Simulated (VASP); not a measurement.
# GaAs (Pm-3m) in VASP: further runs

The runs below take GaAs through vibrations by perturbation theory, with PBEsol.

All numbers are computed with VASP 6.6.1; they aren't measurements. Logs are shortened: lines on timing, memory, paths and dates and some standing lists are left out, and cuts for length are marked.

## Step 1: The cell of the first run

The structure is cubic, space group Pm-3m (No. 221). The conventional cell has a = 3.340 Å, b = 3.340 Å, c = 3.340 Å, α = 90.00°, β = 90.00°, γ = 90.00°. Within 3.8 Å of Ga (site symmetry m-3m) lie 8 As at 2.89 Å and 6 Ga at 3.34 Å. As (site symmetry m-3m) has 8 Ga at 2.89 Å and 6 As at 3.34 Å within 3.8 Å.

## Step 2: Vibrations by perturbation theory, PBEsol

File INCAR:

```
PREC     = Accurate       # precision mode
ENCUT    = 520            # plane-wave cutoff, eV
EDIFF    = 1E-8           # SCF threshold, eV
ISMEAR   = -1             # smearing method
SIGMA    = 0.15           # smearing width, eV
LREAL    = False          # projectors in reciprocal space
LASPH    = True           # aspherical terms in the spheres
NELM     = 60             # most SCF steps
ALGO     = Normal         # electronic algorithm
ISIF     = 2              # what is computed and relaxed
LWAVE    = False          # write WAVECAR
LCHARG   = False          # write CHGCAR
GGA      = PS             # functional
IBRION   = 8              # ionic algorithm
NSW      = 1              # ionic steps
```

File KPOINTS:

```
regular mesh
0
Gamma
  12 12 12
```

File POSCAR:

```
GaAs
1.0
    3.3404000000      0.0000000000      0.0000000000
    0.0000000000      3.3404000000      0.0000000000
    0.0000000000      0.0000000000      3.3404000000
Ga As
1 1
Direct
    0.0000000000      0.0000000000      0.0000000000
    0.5000000000      0.5000000000      0.5000000000
```

Potentials or basis: VASP PAW PBE potentials, release 64 (Ga_d, As).

Launch:

```console
$ cat potpaw_PBE.64/Ga_d/POTCAR potpaw_PBE.64/As/POTCAR > POTCAR
$ mpirun -np 1 vasp_std > vasp.out
```

OUTCAR:

```text
PREC = Accurate
   ENCUT = 520
   EDIFF = 1E-8
   ISMEAR = -1
   LREAL = False
   LASPH = True
   NELM = 60
   ISIF = 2
   GGA = PS
   IBRION = 8
   NSW = 1

 ion  position               nearest neighbor table
   1  0.000  0.000  0.000-   2 2.89   2 2.89   2 2.89   2 2.89   2 2.89   2 2.89   2 2.89   2 2.89

   2  0.500  0.500  0.500-   1 2.89   1 2.89   1 2.89   1 2.89   1 2.89   1 2.89   1 2.89   1 2.89

  LATTYP: Found a simple cubic cell.
 ALAT       =     3.3404000000

  Lattice vectors:

 A1 = (   3.3404000000,   0.0000000000,   0.0000000000)
 A2 = (   0.0000000000,   3.3404000000,   0.0000000000)
 A3 = (   0.0000000000,   0.0000000000,   3.3404000000)

Analysis of symmetry for initial positions (statically):
=====================================================================
 Subroutine PRICEL returns:
 Original cell was already a primitive cell.

 Routine SETGRP: Setting up the symmetry group for a
 simple cubic supercell.

 Subroutine GETGRP returns: Found 48 space group operations
 (whereof 48 operations were pure point group operations)
 out of a pool of 48 trial point group operations.

The static configuration has the point symmetry O_h .

Analysis of symmetry for dynamics (positions and initial velocities):
=====================================================================
 Subroutine PRICEL returns:
 Original cell was already a primitive cell.

 Routine SETGRP: Setting up the symmetry group for a
 simple cubic supercell.

 Subroutine GETGRP returns: Found 48 space group operations
 (whereof 48 operations were pure point group operations)
 out of a pool of 48 trial point group operations.

The dynamic configuration has the point symmetry O_h .

 Subroutine INISYM returns: Found 48 space group operations
 (whereof 48 operations are pure point group operations),
 and found     1 'primitive' translations

----------------------------------------------------------------------------------------

                                     Primitive cell

  volume of cell :      37.2731

  direct lattice vectors                    reciprocal lattice vectors
     3.340400000  0.000000000  0.000000000     0.299365345  0.000000000  0.000000000
     0.000000000  3.340400000  0.000000000     0.000000000  0.299365345  0.000000000
     0.000000000  0.000000000  3.340400000     0.000000000  0.000000000  0.299365345

  length of vectors
     3.340400000  3.340400000  3.340400000     0.299365345  0.299365345  0.299365345

  position of ions in fractional coordinates (direct lattice)
     0.000000000  0.000000000  0.000000000
     0.500000000  0.500000000  0.500000000

  ion indices of the primitive-cell ions
   primitive index   ion index
                 1           1
                 2           2

----------------------------------------------------------------------------------------

 KPOINTS: regular mesh

Automatic generation of k-mesh.
 Grid dimensions read from file:
 generate k-points for:   12   12   12

 Generating k-lattice:

  Cartesian coordinates                     Fractional coordinates (reciprocal lattice)
     0.024947112  0.000000000  0.000000000     0.083333333  0.000000000  0.000000000
     0.000000000  0.024947112  0.000000000     0.000000000  0.083333333  0.000000000
     0.000000000  0.000000000  0.024947112     0.000000000  0.000000000  0.083333333

  Length of vectors
     0.024947112  0.024947112  0.024947112

  Shift w.r.t. Gamma in fractional coordinates (k-lattice)
     0.000000000  0.000000000  0.000000000

[... 78 lines left out ...]
   IVDW    =     0    specifies the selected vdW correction
   LEPSILON=     F    determine dielectric tensor
   LRPA    =     F    only Hartree local field effects (RPA)
 non-spin polarized calculation
  energy-cutoff  :      520.00
  volume of cell :       37.27
 maximum number of plane-waves:      1024
 NGX is ok and might be reduce to    28
   NGX = 13   NGY = 13   NGZ = 13

--------------------------------------- Ionic step        1  -------------------------------------------

 number of electron      18.0000014 magnetization

 Free energy of the ion-electron system (eV)
  ---------------------------------------------------
  ext. energy  EPLUGINS =         0.00000000
  ---------------------------------------------------
  free energy    TOTEN  =        -8.16954889 eV

  energy without entropy =       -8.09693867  energy(sigma->0) =       -8.13324378

 E-fermi :   5.9049     XC(G=0): -11.0830

 val. band max:        5.8741034384   @ k =   0.3333   0.1667   0.0833
 cond. band min:       5.9119427922   @ k =   0.3333   0.0833   0.0833
 fundamental gap:      0.0378393539
 Fermi energy:         5.9049165918

 k-point     1 :       0.0000    0.0000    0.0000
  band No.  band energies     occupation
      1      -8.8410      2.00000
      2      -8.8410      2.00000
      3      -8.7381      2.00000
      4      -8.7381      2.00000
      5      -8.7381      2.00000
      6      -7.6954      2.00000
      7       3.7768      2.00000
      8       5.2390      1.97667
      9       5.2390      1.97667
     10       5.2390      1.97667
     11      10.6482      0.00000
     12      10.6482      0.00000
     13      15.7515      0.00000
[... 354 lines left out ...]
  band No.  band energies     occupation
      1      -8.8833      2.00000
      2      -8.7982      2.00000
      3      -8.7704      2.00000
      4      -8.7616      2.00000
      5      -8.7133      2.00000
      6      -4.7634      2.00000
      7      -0.6953      2.00000
      8       1.5158      2.00000
      9       4.0873      1.99999
     10       7.7898      0.00001
     11      11.2448      0.00000
     12      12.1476      0.00000
     13      13.0346      0.00000

 [... further k-points ...]
[... 5 lines left out ...]
  --------------------------------------------------------------------------------------
  -------------------------------------------------------------------------------------
  Total       -0.3984105     -0.3984105     -0.3984105      0.0000000     -0.0000000      0.0000000
  in kB      -17.1256073    -17.1256073    -17.1256073      0.0000000     -0.0000000      0.0000000
  external PRESSURE =     -17.1256073 kB  Pullay stress =       0.0000000 kB

 VOLUME and BASIS-vectors are now :
 -----------------------------------------------------------------------------
  energy-cutoff  :      520.00
  volume of cell :       37.27
      direct lattice vectors                 reciprocal lattice vectors
     3.340400000  0.000000000  0.000000000     0.299365345  0.000000000  0.000000000
     0.000000000  3.340400000  0.000000000     0.000000000  0.299365345  0.000000000
     0.000000000  0.000000000  3.340400000     0.000000000  0.000000000  0.299365345

 POSITION                                       TOTAL-FORCE (eV/Angst)
 -----------------------------------------------------------------------------------
      0.00000      0.00000      0.00000         0.000000      0.000000      0.000000
      1.67020      1.67020      1.67020         0.000000      0.000000      0.000000
 -----------------------------------------------------------------------------------
    total drift:                               -0.000000     -0.000000     -0.000000

  FREE ENERGIE OF THE ION-ELECTRON SYSTEM (eV)
  ---------------------------------------------------
  free  energy   TOTEN  =        -8.1695488861 eV

  energy  without entropy=       -8.0969386656  energy(sigma->0) =       -8.13324378

[... ionic steps 2 to 3 ...]

--------------------------------------- Ionic step        4  -------------------------------------------

------------------------ aborting loop because EDIFF is reached ----------------------------------------

[... ionic steps 5 to 6 ...]

--------------------------------------- Ionic step        7  -------------------------------------------

 Free energy of the ion-electron system (eV)
  ---------------------------------------------------
  ---------------------------------------------------
  free energy    TOTEN  =        -0.03874697 eV

  energy without entropy =       -0.03874696

------------------------ aborting loop because EDIFF is reached ----------------------------------------

 INTERNAL STRAIN TENSOR  FOR ION    2  DIRECTION 1   (eV/Angst):
 -----------------------------------------------------------------------------
    -0.04913  0.00000 -0.00000
     0.00000  0.02640  0.00000
     0.00000  0.00000  0.02640

 INTERNAL STRAIN TENSOR FOR ION    2 for displacements in x,y,z  (eV/Angst):
          X           Y           Z          XY          YZ          ZX
  --------------------------------------------------------------------------------
  x     0.00000     0.00000     0.00000     0.00000     0.00000     0.00000
  y     0.00000     0.00000     0.00000     0.00000     0.00000     0.00000
  z     0.00000     0.00000     0.00000     0.00000     0.00000     0.00000

 SECOND DERIVATIVES (NOT SYMMETRIZED)
 ------------------------------------
               1X          1Y          1Z          2X          2Y          2Z
  1X    -0.941490    0.000000    0.000000    0.941490   -0.000000   -0.000000
  1Y     0.000000   -0.941490    0.000000   -0.000000    0.941490   -0.000000
  1Z     0.000000    0.000000   -0.941490   -0.000000   -0.000000    0.941490
  2X     0.922307    0.000000    0.000000   -0.922307   -0.000000    0.000000
  2Y    -0.000000    0.922307    0.000000    0.000000   -0.922307    0.000000
  2Z     0.000000    0.000000    0.922307    0.000000    0.000000   -0.922307

 Eigenvectors and eigenvalues of the dynamical matrix
 ----------------------------------------------------

   1 f  =    2.511771 THz    15.781925 2PiTHz   83.783673 cm-1    10.387847 meV
             X         Y         Z           dx          dy          dz
      0.000000  0.000000  0.000000     0.723262   -0.000000    0.000000
      1.670200  1.670200  1.670200    -0.690574    0.000000    0.000000
[... 21 lines left out ...]
   6 f/i=    0.012913 THz     0.081133 2PiTHz    0.430721 cm-1     0.053403 meV
             X         Y         Z           dx          dy          dz
      0.000000  0.000000  0.000000     0.000000    0.000000   -0.690574
      1.670200  1.670200  1.670200     0.000000    0.000000   -0.723262

--------------------------------------------------------------------------------------------------------

 ELASTIC MODULI CONTR FROM IONIC RELAXATION (kBar)
 Direction    XX          YY          ZZ          XY          YZ          ZX
 --------------------------------------------------------------------------------
 XX           0.0000      0.0000      0.0000      0.0000      0.0000      0.0000
 YY           0.0000      0.0000      0.0000      0.0000      0.0000      0.0000
 ZZ           0.0000      0.0000      0.0000      0.0000      0.0000      0.0000
 XY           0.0000      0.0000      0.0000      0.0000      0.0000      0.0000
 YZ           0.0000      0.0000      0.0000      0.0000      0.0000      0.0000
 ZX           0.0000      0.0000      0.0000      0.0000      0.0000      0.0000
 --------------------------------------------------------------------------------
```

Run time: 5.6 min. Hardware: 1 thread of Intel Xeon 6975P-C (Granite Rapids), shared host; peak memory 0.36 GiB.

What came out:

```yaml
Highest_phonon_frequency_at_Γ_LO-TO_splitting_left_out: 84 cm⁻¹
```

Phonon frequencies in cm⁻¹ (negative: imaginary):
```csv
q point,frequencies
"(0.000, 0.000, 0.000)",0 0 0 84 84 84
```

Caveat: the cell stands under pressure or tension, which shifts response properties; the PAW data sets were made with another functional, which shifts forces and pressure a little.

## Step 3: Vibrations by perturbation theory, PBEsol

This run uses another cell than the first one, of 17.51 Å³/atom.

File INCAR:

```
  PREC = Accurate
  ENCUT = 520
  EDIFF = 1E-8
  ISMEAR = -1
  SIGMA = 0.15
  LREAL = F
  LASPH = T
  NELM = 60
  ALGO = Normal
  ISIF = 2
  LWAVE = F
  LCHARG = T
  GGA = PS
  NBANDS = 16
  IBRION = 8
  NSW = 1
```

File KPOINTS:

```
regular mesh
0
Gamma
  14 14 14
```

File POSCAR:

```
GaAs
1.0
    3.2719000000      0.0000000000      0.0000000000
    0.0000000000      3.2719000000      0.0000000000
    0.0000000000      0.0000000000      3.2719000000
Ga As
1 1
Direct
    0.0000000000      0.0000000000      0.0000000000
    0.5000000000      0.5000000000      0.5000000000
```

Potentials or basis: VASP PAW PBE potentials, release 64 (Ga_d, As).

Launch:

```console
$ cat potpaw_PBE.64/Ga_d/POTCAR potpaw_PBE.64/As/POTCAR > POTCAR
$ mpirun -np 1 vasp_std > vasp.out
```

OUTCAR:

```text
PREC = Accurate
   ENCUT = 520
   EDIFF = 1E-8
   ISMEAR = -1
   LREAL = F
   LASPH = T
   NELM = 60
   ISIF = 2
   GGA = PS
   IBRION = 8
   NSW = 1

 ion  position               nearest neighbor table
   1  0.000  0.000  0.000-   2 2.83   2 2.83   2 2.83   2 2.83   2 2.83   2 2.83   2 2.83   2 2.83

   2  0.500  0.500  0.500-   1 2.83   1 2.83   1 2.83   1 2.83   1 2.83   1 2.83   1 2.83   1 2.83

  LATTYP: Found a simple cubic cell.
 ALAT       =     3.2719000000

  Lattice vectors:
[... 711 lines left out ...]
               1X          1Y          1Z          2X          2Y          2Z
  1X    -1.566025   -0.000000    0.000000    1.566025    0.000000   -0.000000
  1Y    -0.000000   -1.566025   -0.000000    0.000000    1.566025    0.000000
  1Z    -0.000000   -0.000000   -1.566025    0.000000    0.000000    1.566025
  2X     1.512243    0.000000    0.000000   -1.512243   -0.000000   -0.000000
  2Y     0.000000    1.512243    0.000000   -0.000000   -1.512243   -0.000000
  2Z     0.000000    0.000000    1.512243   -0.000000   -0.000000   -1.512243

 Eigenvectors and eigenvalues of the dynamical matrix
 ----------------------------------------------------

   1 f  =    3.228500 THz    20.285265 2PiTHz  107.691173 cm-1    13.351998 meV
             X         Y         Z           dx          dy          dz
      0.000000  0.000000  0.000000     0.725732   -0.000000    0.000000
      1.635950  1.635950  1.635950    -0.687978   -0.000000    0.000000
[... 21 lines left out ...]
   6 f/i=    0.028165 THz     0.176969 2PiTHz    0.939500 cm-1     0.116483 meV
             X         Y         Z           dx          dy          dz
      0.000000  0.000000  0.000000     0.035999   -0.090092    0.681103
      1.635950  1.635950  1.635950     0.037975   -0.095036    0.718479

--------------------------------------------------------------------------------------------------------

 ELASTIC MODULI CONTR FROM IONIC RELAXATION (kBar)
 Direction    XX          YY          ZZ          XY          YZ          ZX
 --------------------------------------------------------------------------------
 XX           0.0000      0.0000      0.0000      0.0000      0.0000      0.0000
 YY           0.0000      0.0000      0.0000      0.0000      0.0000      0.0000
 ZZ           0.0000      0.0000      0.0000      0.0000      0.0000      0.0000
 XY           0.0000      0.0000      0.0000      0.0000      0.0000      0.0000
 YZ           0.0000      0.0000      0.0000      0.0000      0.0000      0.0000
 ZX           0.0000      0.0000      0.0000      0.0000      0.0000      0.0000
 --------------------------------------------------------------------------------
```

stdout:

```text
POSCAR found type information on POSCAR GaAs
 POSCAR found :  2 types and       2 ions
 scaLAPACK will be used
 -----------------------------------------------------------------------------
|                                                                             |
|                                                                             |
|     You enforced a specific xc type in the INCAR file but a different [...] |
|     I HOPE YOU KNOW WHAT YOU ARE DOING!                                     |
|                                                                             |
 -----------------------------------------------------------------------------

 LDA part: xc-table for (Slater+PW92), standard interpolation
 POSCAR, INCAR and KPOINTS ok, starting setup
 FFT: planning ... GRIDC
 FFT: planning ... GRID_SOFT
 FFT: planning ... GRID
 WAVECAR not read
 entering main loop
 Linear response reoptimize wavefunctions to high precision
 Linear response DOF=           2
 Linear response progress:
 first order change of Fermi-energy   0.26254E-03
 force on displaced ion       1 direction 1 :  -1.566  -0.000  -0.000
 Linear response progress:
 first order change of Fermi-energy  -0.29146E-03
 force on displaced ion       2 direction 1 :  -1.512   0.000  -0.000
 Linear response finished
```

Wall time 4 min (1 thread of Intel Xeon 6975P-C (Granite Rapids), shared host); peak memory 0.43 GiB.

Results:

```yaml
Highest_phonon_frequency_at_Γ_LO-TO_splitting_left_out: 108 cm⁻¹
```

Phonon frequencies in cm⁻¹ (negative: imaginary):
| q point | frequencies |
| --- | --- |
| (0.000, 0.000, 0.000) | -1 -1 -1 108 108 108 |

Caveat: the cell stands under pressure or tension, which shifts response properties; the PAW data sets were made with another functional, which shifts forces and pressure a little.

A closer look at the VASP input:

There is a warning in the output of one of the VASP runs behind these results (GaAs, PBEsol, 12×12×12 mesh):

```
Your highest band is occupied at some k-points! Unless you are
performing a calculation for an insulator or semiconductor, without
unoccupied bands, you have included TOO FEW BANDS!! Please increase
the parameter NBANDS in file INCAR to ensure that the highest band
is unoccupied at all k-points. It is always recommended to include
a few unoccupied bands to accelerate the convergence of
molecular-dynamics runs (even for insulators or semiconductors),
since the presence of unoccupied bands improves wavefunction
prediction and helps to suppress 'band-crossings'.
```

With 13 bands the highest one wasn't always empty. A run without an empty band can't tell whether further states should be occupied, and if they should, its results are off.

So the calculation was run again with this line in the INCAR, and nothing else changed:

```
NBANDS = 19
```

The warning no longer appears.

|  | first run | second run |
| --- | --- | --- |
| lowest mode of the calculated cell (cm⁻¹) | 0 | 0 |
| highest mode of the calculated cell (cm⁻¹) | 84 | 84 |

Here the values hardly move, which could only be known by checking.

Both runs used VASP 6.6.1, the later one in a build with local bug fixes. The second took 200 s on one core of an Intel Xeon 6975P-C, on a shared host.
